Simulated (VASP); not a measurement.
# ZnSe: dielectric tensor with r2SCAN

ZnSe:

```xyz
2
Lattice="0.0000 2.9457 2.9457 2.9457 0.0000 2.9457 2.9457 2.9457 0.0000" Properties=species:S:1:pos:R:3 pbc="T T T"
Zn    0.0000    0.0000    0.0000
Se    1.4729    1.4729    1.4729
```

This cell differs from its parent crystal: strain +4.0%.

| Property | Result |
| --- | --- |
| Program | VASP 6.6.1 |
| Task | dielectric tensor |
| Functional | r2SCAN |
| Potentials or basis | VASP PAW PBE potentials, release 64 (Zn, Se) |
| Cutoff | 520 eV |
| k mesh | 6 × 6 × 6 |
| Occupations | gaussian, width 0.01 eV |
| Spin | no spin polarisation |
| Dipole correction | no |
| Further INCAR settings | ALGO = Normal; EDIFF = 1e-08 |

- Band gap on the k mesh: 1.38 eV, direct
- Electronic dielectric tensor (diagonal): 6.46
- Born charges (mean of the diagonal): Zn +2.22; Se -2.22 e

Levels at points of the mesh, in eV from the valence-band top:
```
           k point  band 5  band 6  band 7  band 8  band 9  band 10  band 11  band 12  band 13
(0.00, 0.00, 0.00)   -6.05   -6.05    0.00    0.00    0.00     1.38     6.33     6.33     6.33
(0.50, 0.00, 0.00)   -6.04   -5.94   -4.58   -0.72   -0.72     2.82     6.86     6.86     8.67
(0.50, 0.50, 0.00)   -6.02   -5.91   -4.29   -1.84   -1.84     3.56     3.82    10.64    11.24
```

Electronic dielectric tensor:
```
6.46 0.00 0.00
0.00 6.46 0.00
0.00 0.00 6.46
```

Born effective charge tensors (e):
atom 1, Zn
```
2.22 0.00 0.00
0.00 2.22 0.00
0.00 0.00 2.22
```
atom 2, Se
```
-2.22  0.00  0.00
 0.00 -2.22  0.00
 0.00  0.00 -2.22
```

Dipole moments of the cell (e·Å, modulo the quantum; the electronic one includes what the last applied field induces): ionic 8.837, 8.837, 8.837; electronic 0.017, 0.017, 0.033

Wall time 34 min on 1 thread of AMD EPYC 9R45 96-Core Processor (Zen 5) (shared host), peak memory 0.33 GiB.

Caveat: the cell differs from its parent crystal (strain +4.0%).

A second look at the settings:

The output of the VASP run above holds a warning:

```
One or more components of EFIELD_PEAD are too large for comfort. In
all probability, you are too near to the onset of Zener tunneling.
Possible SOLUTIONS:
) Choose a smaller electric field.
) Use a less dense grid of k-points.
```

The finite field is too strong for this gap and k mesh. Near the onset of Zener tunnelling the polarised state is no longer stable, and the response needn't be linear. A weaker field also needs a tight EDIFF, as the signal shrinks with it.

So the calculation was run again with this line in the INCAR, all else as before:

```
EFIELD_PEAD = 0.002 0.002 0.002
```

The warning no longer appears.

|  | first run | second run |
| --- | --- | --- |
| electronic dielectric constant, mean of the diagonal | 6.46 | 6.43 |
| largest Born charge in size, mean of the diagonal (e) | 2.22 | 2.22 |

Here the values hardly move, which could only be known by checking.

Both runs used VASP 6.6.1, the later one in a build with local bug fixes. The second took 13 min on one core of an Intel Xeon 6975P-C, on a shared host.

The run was launched with:

```sh
cat potpaw_PBE.64/Zn/POTCAR potpaw_PBE.64/Se/POTCAR > POTCAR
mpirun -np 1 vasp_std > vasp.out
```
